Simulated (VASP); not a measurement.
# LiCl: self-consistent run, by functional and exact exchange

LiCl, Fm-3m (no. 225), 2 atoms in the cell.

| Functional | Exact exchange | Pressure (GPa) | Gap on the mesh (eV) | Time (s) |
|---|---|---|---|---|
| O3LYP | 0.1161 | 1.97 | 7.940 | 21 |
| B1WC | 0.16 | -1.68 | 7.551 | 13 |
| hAPBE | 0.2 | -0.40 | 8.101 | 15 |
| B3LYP | 0.2 | 0.51 | 8.212 | 18 |
| B97-1 | 0.21 | 0.44 | 8.282 | 17 |
| CAP0 | 0.25 | 0.08 | 8.553 | 17 |
| PBEmol0 | 0.25 | -0.21 | 8.581 | 17 |
| PBE0 (PBEH) | 0.25 | -0.71 | 8.504 | 16 |

Limits: the cutoff lies under the usual one of these potentials, so the numbers hold a basis-set error; the k mesh is coarse, so the gap and the pressure can be far off.

## Input of the first row

INCAR.step1:
```
SYSTEM = LiCl
PREC     = Accurate       ! precision mode
ENCUT    = 450            ! plane-wave cutoff, eV
EDIFF    = 1E-5           ! SCF threshold, eV
ISMEAR   = 0              ! smearing method
SIGMA    = 0.02           ! smearing width, eV
LREAL    = .FALSE.        ! projectors in reciprocal space
LASPH    = .TRUE.         ! aspherical terms in the spheres
ALGO     = Normal         ! electronic algorithm
NELM     = 100            ! most SCF steps
ISIF     = 2              ! what is computed and relaxed
LWAVE    = .TRUE.         ! write WAVECAR
LCHARG   = .FALSE.        ! write CHGCAR
GGA      = PE             ! functional
```

INCAR.step2, as INCAR.step1 but for:
```
- EDIFF = 1E-5
- LWAVE = .TRUE.
- GGA = PE
+ EDIFF = 1E-6
+ LWAVE = .FALSE.
+ ISTART = 1
+ LHFCALC = .TRUE.
+ AEXX = 0.1161
+ PRECFOCK = Fast
+ GGA = LIBXC
+ LIBXC1 = HYB_GGA_XC_O3LYP
```

KPOINTS:
```
k-points
0
Gamma
  4 4 4
```

POSCAR:
```
LiCl
1.0
    0.0000000000      2.5647700000      2.5647700000
    2.5647700000      0.0000000000      2.5647700000
    2.5647700000      2.5647700000      0.0000000000
Cl Li
1 1
Direct
    0.5000000000      0.5000000000      0.5000000000
    0.0000000000      0.0000000000      0.0000000000
```

Commands (each step's output is kept before the next begins):
```
cat potpaw_PBE.64/Cl/POTCAR potpaw_PBE.64/Li_sv/POTCAR > POTCAR
cp INCAR.step1 INCAR
mpirun -np 1 vasp_std > vasp.out
cp INCAR.step2 INCAR
mpirun -np 1 vasp_std > vasp.out
```

Changes of the last row against the first:
```
(step 2)
- AEXX = 0.1161
- LIBXC1 = HYB_GGA_XC_O3LYP
+ AEXX = 0.25
+ LIBXC1 = HYB_GGA_XC_PBEH
```

VASP 6.6.1 took 21 s on 1 core (Intel Xeon Platinum 8488C (Sapphire Rapids)), a shared host.

Checking the settings:

A setting needs another look in some of the VASP runs behind these results. With these potentials the plane-wave cutoff is too low for an accurate stress. An incomplete basis shows most in the stress, where it acts as a false pressure (Pulay stress), and so also in a relaxed cell. The usual choice for stresses is about 1.3 times the largest ENMAX.

Each run in the table below was done again with the change shown and all else as before. No other runs are compared here.

| run | change | quantity | first run | second run |
| --- | --- | --- | --- | --- |
| LiCl, B3LYP, 4×4×4 mesh, Li_sv | ENCUT 450 → 650 | pressure (GPa) | 0.51 | 0.88 |
| LiCl, B97-1, 4×4×4 mesh, Li_sv | ENCUT 450 → 650 | pressure (GPa) | 0.44 | 0.78 |
| LiCl, hAPBE, 4×4×4 mesh, Li_sv | ENCUT 450 → 650 | pressure (GPa) | -0.40 | -0.16 |
| LiCl, O3LYP, 4×4×4 mesh, Li_sv | ENCUT 450 → 650 | pressure (GPa) | 1.97 | 2.18 |
| LiCl, PBEmol0, 4×4×4 mesh, Li_sv | ENCUT 450 → 650 | pressure (GPa) | -0.21 | 0.00 |
| LiCl, PBE0 (PBEH), 4×4×4 mesh, Li_sv | ENCUT 450 → 650 | pressure (GPa) | -0.71 | -0.51 |

As far as this setting goes, the second runs' values are the better ones. The other settings and the input cells are as before, and weren't tested. What the text above works out from the first values needs another look.

All runs used VASP 6.6.1, the later ones in a build with local bug fixes that don't change this comparison. The second runs took 20 s to 58 s each on one core of an Intel Xeon, on a shared host.
